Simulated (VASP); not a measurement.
# Os4C (Im-3m) in VASP: further runs, part 2 of 2

VASP 6.6.1. Earlier steps stand in the parts before.

## Step 3: Single point, PBE

This run uses another cell than the first one, of 14.09 Å³/atom, 0.991 times its volume.

The input, INCAR:

```
SYSTEM = Os4C
PREC = Accurate ; ENCUT = 520
EDIFF = 1E-7 ; ISMEAR = 0
SIGMA = 0.1 ; LREAL = .FALSE.
LASPH = .TRUE. ; NELM = 80
ALGO = Normal ; ISIF = 2
LWAVE = .FALSE. ; LCHARG = .FALSE.
GGA = PE ; NBANDS = 26
```

The input, KPOINTS:

```
regular mesh
0
G
  6 6 6
  0 0 0
```

The input, POSCAR:

```
Os4C
1.0
   -2.6019886126      2.6019886126      2.6019886126
    2.6019886126     -2.6019886126      2.6019886126
    2.6019886126      2.6019886126     -2.6019886126
Os C
4 1
Direct
    0.5000000000      0.5000000000      0.5000000000
    0.0000000000      0.0000000000      0.5000000000
    0.0000000000      0.5000000000      0.0000000000
    0.5000000000      0.0000000000      0.0000000000
    0.0000000000      0.0000000000      0.0000000000
```

Potentials or basis: VASP PAW PBE potentials, release 64 (Os, C).

Started as:

```sh
cat potpaw_PBE.64/Os/POTCAR potpaw_PBE.64/C/POTCAR > POTCAR
mpirun -np 1 vasp_std > vasp.out
```

OUTCAR:

```text
SYSTEM = Os4C
   PREC = Accurate
   ENCUT = 520
   EDIFF = 1E-7
   ISMEAR = 0
   LREAL = .FALSE.
   LASPH = .TRUE.
   NELM = 80
   ISIF = 2
   GGA = PE

 ion  position               nearest neighbor table
   1  0.500  0.500  0.500-   5 2.25   5 2.25   4 2.60   2 2.60   4 2.60   3 2.60   2 2.60   3 2.60

   2  0.000  0.000  0.500-   5 2.25   5 2.25   4 2.60   1 2.60   3 2.60   3 2.60   4 2.60   1 2.60

   3  0.000  0.500  0.000-   5 2.25   5 2.25   4 2.60   1 2.60   2 2.60   2 2.60   1 2.60   4 2.60

   4  0.500  0.000  0.000-   5 2.25   5 2.25   3 2.60   1 2.60   1 2.60   2 2.60   2 2.60   3 2.60

   5  0.000  0.000  0.000-   1 2.25   2 2.25   3 2.25   4 2.25   2 2.25   3 2.25   4 2.25   1 2.25

  LATTYP: Found a body centered cubic cell.
 ALAT       =     5.2039772252

  Lattice vectors:

 A1 = (  -2.6019886126,   2.6019886126,   2.6019886126)
 A2 = (   2.6019886126,  -2.6019886126,   2.6019886126)
 A3 = (   2.6019886126,   2.6019886126,  -2.6019886126)

Analysis of symmetry for initial positions (statically):
=====================================================================
 Subroutine PRICEL returns:
 Original cell was already a primitive cell.

 Routine SETGRP: Setting up the symmetry group for a
 body centered cubic supercell.

 Subroutine GETGRP returns: Found 48 space group operations
 (whereof 48 operations were pure point group operations)
 out of a pool of 48 trial point group operations.

The static configuration has the point symmetry O_h .

Analysis of symmetry for dynamics (positions and initial velocities):
=====================================================================
 Subroutine PRICEL returns:
 Original cell was already a primitive cell.

 Routine SETGRP: Setting up the symmetry group for a
 body centered cubic supercell.

 Subroutine GETGRP returns: Found 48 space group operations
 (whereof 48 operations were pure point group operations)
 out of a pool of 48 trial point group operations.

The dynamic configuration has the point symmetry O_h .

 Subroutine INISYM returns: Found 48 space group operations
 (whereof 48 operations are pure point group operations),
 and found     1 'primitive' translations

----------------------------------------------------------------------------------------

                                     Primitive cell

  volume of cell :      70.4654

  direct lattice vectors                    reciprocal lattice vectors
    -2.601988613  2.601988613  2.601988613     0.000000000  0.192160718  0.192160718
     2.601988613 -2.601988613  2.601988613     0.192160718  0.000000000  0.192160718
     2.601988613  2.601988613 -2.601988613     0.192160718  0.192160718  0.000000000

  length of vectors
     4.506776478  4.506776478  4.506776478     0.271756294  0.271756294  0.271756294

  position of ions in fractional coordinates (direct lattice)
     0.500000000  0.500000000  0.500000000
     0.000000000  0.000000000  0.500000000
     0.000000000  0.500000000  0.000000000
     0.500000000  0.000000000  0.000000000
     0.000000000  0.000000000  0.000000000

  ion indices of the primitive-cell ions
   primitive index   ion index
                 1           1
                 2           2
                 3           3
                 4           4
[... 27 lines left out ...]

 Following reciprocal coordinates:
            Coordinates               Weight
  0.000000  0.000000  0.000000      1.000000
  0.166667  0.000000  0.000000     12.000000
  0.333333  0.000000  0.000000     12.000000
  0.500000  0.000000  0.000000      6.000000
  0.166667  0.166667  0.000000     24.000000
  0.333333  0.166667 -0.000000     48.000000
[... 8 lines left out ...]
  0.500000  0.500000  0.333333     12.000000
  0.500000  0.500000  0.500000      1.000000
   k-points           NKPTS =     16   k-points in BZ     NKDIM =     16   number of bands    NBANDS=     26
   number of dos      NEDOS =    301   number of ions     NIONS =      5
   total plane-waves  NPLWV =  46656
   dimension x,y,z NGX =    36 NGY =   36 NGZ =   36
   dimension x,y,z NGXF=    72 NGYF=   72 NGZF=   72
   ions per type =               4   1
   NGX,Y,Z   is equivalent  to a cutoff of  13.28, 13.28, 13.28 a.u.
   NGXF,Y,Z  is equivalent  to a cutoff of  26.56, 26.56, 26.56 a.u.
 SYSTEM =  Os4C
   PREC   = accura    normal or accurate (medium, high low for compatibility)
   ISTART =      0    job   : 0-new  1-cont  2-samecut
   ICHARG =      2    charge: 1-file 2-atom 10-const
   ISPIN  =      1    spin polarized calculation?
   LNONCOLLINEAR =      F non collinear calculations
   LSORBIT =      F    spin-orbit coupling
   LASPH  =      T    aspherical Exc in radial PAW
   ENCUT  =  520.0 eV  38.22 Ry    6.18 a.u.   8.38  8.38  8.38*2*pi/ulx,y,z
   NELM   =     80;   NELMIN=  2; NELMDL= -5     # of ELM steps
   EDIFF  = 0.1E-06   stopping-criterion for ELM
   LREAL  =      F    real-space projection
   EDIFFG = 0.1E-05   stopping-criterion for IOM
   NSW    =      0    number of steps for IOM
   IBRION =     -1    ionic relax: 0-MD 1-quasi-New 2-CG
   NFREE  =      0    steps in history (QN), initial steepest desc. (CG)
   ISIF   =      2    stress and relaxation
   ISYM   =      2    0-nonsym 1-usesym 2-fastsym
   POTIM  = 0.5000    time-step for ionic-motion
   TEBEG  =    0.0;   TEEND  =   0.0 temperature during run
   PSTRESS=    0.0 pullay stress
   NELECT =      36.0000    total number of electrons
   NUPDOWN=      -1.0000    fix difference up-down
   EMIN   =  10.00;   EMAX   =-10.00  energy-range for DOS
   EFERMI =   0.00;   METHOD = LEGACY
   ISMEAR =     0;   SIGMA  =   0.10  broadening in eV -4-tet -1-fermi 0-gaus
   EFERMI_NEDOS =   21; number of points for ismear=-14 and -15
   IALGO  =     38    algorithm
   IMIX   =      4    mixing-type and parameters
     AMIX     =   0.40;   BMIX     =  1.00
     AMIX_MAG =   1.60;   BMIX_MAG =  1.00
  volume/ion in A,a.u.               =      14.09        95.10
  Fermi-wavevector in a.u.,A,eV,Ry     =   1.308731  2.473142 23.303731  1.712776
  Thomas-Fermi vector in A             =   2.439378
   LORBIT       =      0    0 simple, 1 ext, 2 COOP (PROOUT), +10 PAW based schemes
   GGA     = PE    functional components
   LHFCALC =     F    Hartree Fock is set to
   AEXX    =    0.0000 exact exchange contribution
   IVDW    =     0    specifies the selected vdW correction
   LEPSILON=     F    determine dielectric tensor
   LRPA    =     F    only Hartree local field effects (RPA)
 non-spin polarized calculation
 Gauss-broadening in eV      SIGMA  =   0.10
  energy-cutoff  :      520.00
  volume of cell :       70.47
 maximum number of plane-waves:      1926
 NGX is ok and might be reduce to    36
   NGX = 17   NGY = 17   NGZ = 17

 number of electron      36.0000003 magnetization

 Free energy of the ion-electron system (eV)
  ---------------------------------------------------
  ext. energy  EPLUGINS =         0.00000000
  ---------------------------------------------------
  free energy    TOTEN  =       -47.36680690 eV

  energy without entropy =      -47.32648573  energy(sigma->0) =      -47.34664631

 E-fermi :   7.7313     XC(G=0): -13.0918

 val. band max:        7.7265089138   @ k =   0.1667   0.1667   0.1667
 cond. band min:       7.7622558822   @ k =   0.5000   0.5000   0.1667
 fundamental gap:      0.0357469684
 Fermi energy:         7.7312532284

 k-point     1 :       0.0000    0.0000    0.0000
  band No.  band energies     occupation
      1      -6.7074      2.00000
      2      -0.1749      2.00000
      3       1.2858      2.00000
      4       1.2858      2.00000
      5       1.9874      2.00000
      6       1.9874      2.00000
[... 453 lines left out ...]
     25      12.6590      0.00000
     26      12.6590      0.00000

------------------------ aborting loop because EDIFF is reached ----------------------------------------

  FORCE on cell =-STRESS in cart. coord.  units (eV):
  Direction    XX          YY          ZZ          XY          YZ          ZX
  --------------------------------------------------------------------------------------
  -------------------------------------------------------------------------------------
  Total        0.1909550      0.1909550      0.1909550      0.0000000     -0.0000000      0.0000000
  in kB        4.3417567      4.3417567      4.3417567      0.0000000     -0.0000000      0.0000000
  external PRESSURE =       4.3417567 kB  Pullay stress =       0.0000000 kB

 VOLUME and BASIS-vectors are now :
 -----------------------------------------------------------------------------
  energy-cutoff  :      520.00
  volume of cell :       70.47
      direct lattice vectors                 reciprocal lattice vectors
    -2.601988613  2.601988613  2.601988613     0.000000000  0.192160718  0.192160718
     2.601988613 -2.601988613  2.601988613     0.192160718  0.000000000  0.192160718
     2.601988613  2.601988613 -2.601988613     0.192160718  0.192160718  0.000000000

 POSITION                                       TOTAL-FORCE (eV/Angst)
 -----------------------------------------------------------------------------------
      1.30099      1.30099      1.30099        -0.000000      0.000000     -0.000000
      1.30099      1.30099     -1.30099         0.000000     -0.000000      0.000000
      1.30099     -1.30099      1.30099        -0.000000      0.000000      0.000000
     -1.30099      1.30099      1.30099        -0.000000     -0.000000      0.000000
      0.00000      0.00000      0.00000        -0.000000      0.000000      0.000000
 -----------------------------------------------------------------------------------
    total drift:                                0.000000     -0.000000      0.000000

  FREE ENERGIE OF THE ION-ELECTRON SYSTEM (eV)
  ---------------------------------------------------
  free  energy   TOTEN  =       -47.3668069006 eV

  energy  without entropy=      -47.3264857269  energy(sigma->0) =      -47.34664631
```

Wall time 19 s (1 thread of Intel Xeon 6975P-C (Granite Rapids), shared host); peak memory 0.21 GiB.

Results:

```yaml
Free_energy: -47.3668 eV
Pressure: 0.4 GPa
Band_gap_on_the_k_mesh: zero (band 18 reaches 8.48 eV, above the bottom of band 19 at 7.10 eV)
```

Levels at points of the mesh, in eV from the Fermi level:
```csv
k point,band 14,band 15,band 16,band 17,band 18,band 19,band 20,band 21
"(0.00, 0.00, 0.00)",-0.93,-0.93,-0.40,-0.40,-0.40,1.86,1.86,1.86
"(0.50, 0.00, 0.00)",-1.90,-1.86,-1.07,-1.00,-0.33,-0.20,0.40,0.42
"(0.50, 0.50, 0.50)",-1.18,-1.18,-0.97,-0.97,-0.97,1.86,2.32,2.32
```

Caveat: spin-orbit coupling is left out, which moves the levels of the heavy elements.

## Step 4: Relaxation of cell and atoms, PBE

The input, INCAR:

```
PREC = Accurate
ENCUT = 600
EDIFF = 1E-6
ISMEAR = 0
SIGMA = 0.1
LREAL = False
LASPH = True
NELM = 60
ALGO = Normal
ISIF = 3
LWAVE = False
LCHARG = False
GGA = PE
IBRION = 2
NSW = 90
EDIFFG = -0.04
```

The input, KPOINTS:

```
Automatic mesh
0
Gamma
  6 6 6
```

POSCAR: that of step 3 with these lines changed.

```diff
@@ -2,5 +2,5 @@
 1.0
-   -2.6019886126      2.6019886126      2.6019886126
-    2.6019886126     -2.6019886126      2.6019886126
-    2.6019886126      2.6019886126     -2.6019886126
+   -2.6100129900      2.6100129900      2.6100129900
+    2.6100129900     -2.6100129900      2.6100129900
+    2.6100129900      2.6100129900     -2.6100129900
 Os C
```

Potentials or basis: VASP PAW PBE potentials, release 64 (Os, C).

Started as:

```sh
cat potpaw_PBE.64/Os/POTCAR potpaw_PBE.64/C/POTCAR > POTCAR
mpirun -np 1 vasp_std > vasp.out
```

OUTCAR:

```text
PREC = Accurate
   ENCUT = 600
   EDIFF = 1E-6
   ISMEAR = 0
   LREAL = False
   LASPH = True
   NELM = 60
   ISIF = 3
   GGA = PE
   IBRION = 2
   NSW = 90
   EDIFFG = -0.04

 ion  position               nearest neighbor table
   1  0.500  0.500  0.500-   5 2.26   5 2.26   4 2.61   2 2.61   4 2.61   3 2.61   2 2.61   3 2.61

   2  0.000  0.000  0.500-   5 2.26   5 2.26   4 2.61   1 2.61   3 2.61   3 2.61   4 2.61   1 2.61

   3  0.000  0.500  0.000-   5 2.26   5 2.26   4 2.61   1 2.61   2 2.61   2 2.61   1 2.61   4 2.61

   4  0.500  0.000  0.000-   5 2.26   5 2.26   3 2.61   1 2.61   1 2.61   2 2.61   2 2.61   3 2.61

[... 189 lines left out ...]
  --------------------------------------------------------------------------------------
  -------------------------------------------------------------------------------------
  Total       -1.0342313     -1.0342313     -1.0342313      0.0000000     -0.0000000     -0.0000000
  in kB      -23.2991609    -23.2991609    -23.2991609      0.0000000     -0.0000000     -0.0000000
  external PRESSURE =     -23.2991609 kB  Pullay stress =       0.0000000 kB
[... 65 lines left out ...]
--------------------------------------- Ionic step        3  -------------------------------------------

 number of electron      36.0000003 magnetization

 Free energy of the ion-electron system (eV)
  ---------------------------------------------------
  ext. energy  EPLUGINS =         0.00000000
  ---------------------------------------------------
  free energy    TOTEN  =       -47.36969657 eV

  energy without entropy =      -47.32932864  energy(sigma->0) =      -47.34951261

 E-fermi :   7.7097     XC(G=0): -13.0827

 val. band max:        7.7044846790   @ k =   0.1667   0.1667   0.1667
 cond. band min:       7.7406909972   @ k =   0.5000   0.5000   0.1667
 fundamental gap:      0.0362063182
 Fermi energy:         7.7097271977

 k-point     1 :       0.0000    0.0000    0.0000
  band No.  band energies     occupation
      1      -6.7130      2.00000
      2      -0.1827      2.00000
      3       1.2796      2.00000
      4       1.2796      2.00000
      5       1.9787      2.00000
      6       1.9787      2.00000
[... 421 lines left out ...]
  FREE ENERGIE OF THE ION-ELECTRON SYSTEM (eV)
  ---------------------------------------------------
  free  energy   TOTEN  =       -47.3696965683 eV

  energy  without entropy=      -47.3293286445  energy(sigma->0) =      -47.34951261

 reached required accuracy - stopping structural energy minimisation
```

CONTCAR:

```text
Os4C
   1.00000000000000
    -2.6034132539876271    2.6034132539876271    2.6034132539876271
     2.6034132539876271   -2.6034132539876271    2.6034132539876271
     2.6034132539876271    2.6034132539876271   -2.6034132539876271
  Os              C
     4     1
Direct
     0.5000000000000000    0.5000000000000000    0.5000000000000000
     0.0000000000000000    0.0000000000000000    0.5000000000000000
     0.0000000000000000    0.5000000000000000    0.0000000000000000
     0.5000000000000000    0.0000000000000000    0.0000000000000000
     0.0000000000000000    0.0000000000000000    0.0000000000000000

  0.00000000E+00  0.00000000E+00  0.00000000E+00
  0.00000000E+00  0.00000000E+00  0.00000000E+00
  0.00000000E+00  0.00000000E+00  0.00000000E+00
  0.00000000E+00  0.00000000E+00  0.00000000E+00
  0.00000000E+00  0.00000000E+00  0.00000000E+00
```

It took 36 s on 1 thread of Intel Xeon 6975P-C (Granite Rapids), shared host; peak memory 0.23 GiB.

Results:

- Free energy: -47.3697 eV
- Relaxed volume: 14.12 Å³/atom
- Relaxed cell: a = 4.509 Å, b = 4.509 Å, c = 4.509 Å, α = 109.47°, β = 109.47°, γ = 109.47°
- Space group after relaxing (to 0.05 Å): Im-3m (No. 229)
- Energy gained by relaxing: 0.8 meV/atom
- Ionic steps: 3
- Pressure after relaxing: 0.0 GPa

The path:
| step | energy change (eV) | largest force (eV/Å) | pressure (GPa) | volume (Å³) |
| --- | --- | --- | --- | --- |
| 1 | 0.0000 | 0.0000 | -2.33 | 71.12 |
| 2 | 0.0312 | 0.0000 | 7.37 | 69.01 |
| 3 | -0.0040 | 0.0000 | -0.01 | 70.58 |

Final structure:
```xyz
5
Lattice="-2.6034 2.6034 2.6034 2.6034 -2.6034 2.6034 2.6034 2.6034 -2.6034" Properties=species:S:1:pos:R:3 pbc="T T T"
Os    1.3017    1.3017    1.3017
Os    1.3017    1.3017   -1.3017
Os    1.3017   -1.3017    1.3017
Os   -1.3017    1.3017    1.3017
C     0.0000    0.0000    0.0000
```

Levels at points of the mesh, in eV from the Fermi level:
| k point | band 14 | band 15 | band 16 | band 17 | band 18 | band 19 | band 20 | band 21 |
| --- | --- | --- | --- | --- | --- | --- | --- | --- |
| (0.00, 0.00, 0.00) | -0.93 | -0.93 | -0.40 | -0.40 | -0.40 | 1.85 | 1.85 | 1.85 |
| (0.50, 0.00, 0.00) | -1.90 | -1.85 | -1.07 | -1.00 | -0.33 | -0.20 | 0.40 | 0.41 |
| (0.50, 0.50, 0.50) | -1.18 | -1.18 | -0.97 | -0.97 | -0.97 | 1.86 | 2.31 | 2.31 |

Caveat: the bands computed are all filled at some k points, so no gap is given; spin-orbit coupling is left out, which moves the levels of the heavy elements.

## Step 5: Single point, PBE

This run uses another cell than the first one, of 14.11 Å³/atom, 0.992 times its volume.

The input, INCAR:

```
SYSTEM = Os4C
PREC = Accurate ; ENCUT = 520
EDIFF = 1E-6 ; ISMEAR = 0
SIGMA = 0.1 ; LREAL = .FALSE.
LASPH = .TRUE. ; NELM = 60
ALGO = Normal ; ISIF = 2
LWAVE = .FALSE. ; LCHARG = .FALSE.
GGA = PE ; NBANDS = 26
```

The input, KPOINTS:

```
Automatic mesh
0
G
  10 10 10
  0 0 0
```

POSCAR: that of step 4 with these lines changed.

```diff
@@ -2,5 +2,5 @@
 1.0
-   -2.6100129900      2.6100129900      2.6100129900
-    2.6100129900     -2.6100129900      2.6100129900
-    2.6100129900      2.6100129900     -2.6100129900
+   -2.6027263691      2.6027263691      2.6027263691
+    2.6027263691     -2.6027263691      2.6027263691
+    2.6027263691      2.6027263691     -2.6027263691
 Os C
```

Started as:

```sh
cat potpaw_PBE.64/Os/POTCAR potpaw_PBE.64/C/POTCAR > POTCAR
mpirun -np 1 vasp_std > vasp.out
```

Wall time 38 s (1 thread of Intel Xeon 6975P-C (Granite Rapids), shared host); peak memory 0.24 GiB.

Results (log left out):

- Free energy: -47.3733 eV
- Pressure: 0.5 GPa
- Band gap on the k mesh: zero (band 18 reaches 8.73 eV, above the bottom of band 19 at 6.89 eV)

Levels at points of the mesh, in eV from the Fermi level:
| k point | band 15 | band 16 | band 17 | band 18 | band 19 | band 20 | band 21 | band 22 |
| --- | --- | --- | --- | --- | --- | --- | --- | --- |
| (0.00, 0.00, 0.00) | -0.88 | -0.38 | -0.38 | -0.38 | 1.88 | 1.88 | 1.88 | 4.10 |
| (0.50, 0.00, 0.00) | -1.81 | -1.05 | -0.94 | -0.29 | -0.18 | 0.43 | 0.43 | 0.49 |
| (0.50, 0.50, 0.50) | -1.17 | -0.95 | -0.95 | -0.95 | 1.92 | 2.34 | 2.34 | 4.39 |

Caveat: spin-orbit coupling is left out, which moves the levels of the heavy elements.

## Step 6: Summary

```tsv
task	cell	k mesh	cutoff (eV)	gap on the mesh (eV)	pressure (GPa)
single point	a = 4.521 Å, angles 109.5°, 5 atoms	6 × 6 × 6	520	none	-2.4
single point	a = 4.507 Å, angles 109.5°, 5 atoms	6 × 6 × 6	520	none	0.4
relaxation of cell and atoms	relaxed from a = 4.521 Å, angles 109.5°, 5 atoms	6 × 6 × 6	600	-	0.0
single point	a = 4.508 Å, angles 109.5°, 5 atoms	10 × 10 × 10	520	none	0.5
```

Alike in all rows: level PBE; potentials or basis VASP PAW PBE potentials, release 64 (Os, C); no spin polarisation; smearing gaussian 0.1 eV.

Caveats: spin-orbit coupling is left out, which moves the levels of the heavy elements; the bands computed are all filled at some k points, so no gap is given (some runs).

Absolute energies hang on the potentials; compare differences alone.

The «fundamental gap» in VASP's log is the distance between the sampled levels on either side of the Fermi energy, which even a metal has on a finite mesh.

Follow-up:

There is a warning in the output of one of the VASP runs behind these results (Os4C, PBE, 6×6×6 mesh):

```
Your highest band is occupied at some k-points! Unless you are
performing a calculation for an insulator or semiconductor, without
unoccupied bands, you have included TOO FEW BANDS!! Please increase
the parameter NBANDS in file INCAR to ensure that the highest band
is unoccupied at all k-points. It is always recommended to include
a few unoccupied bands to accelerate the convergence of
molecular-dynamics runs (even for insulators or semiconductors),
since the presence of unoccupied bands improves wavefunction
prediction and helps to suppress 'band-crossings'.
```

With 22 bands the highest one wasn't always empty. A run without an empty band can't tell whether further states should be occupied, and if they should, its results are off.

So the calculation was run again with this line in the INCAR, all else as before:

```
NBANDS = 31
```

The warning no longer appears.

|  | first run | second run |
| --- | --- | --- |
| energy per atom, σ → 0 (eV) | -9.4699 | -9.4699 |
| relaxed volume per atom (Å³) | 14.12 | 14.12 |
| relaxed length of the first cell vector (Å) | 4.509 | 4.509 |

Here the values hardly move, which could only be known by checking.

Both runs used VASP 6.6.1, the later one in a build with local bug fixes. The second took 48 s on one core of an Intel Xeon 6975P-C, on a shared host.
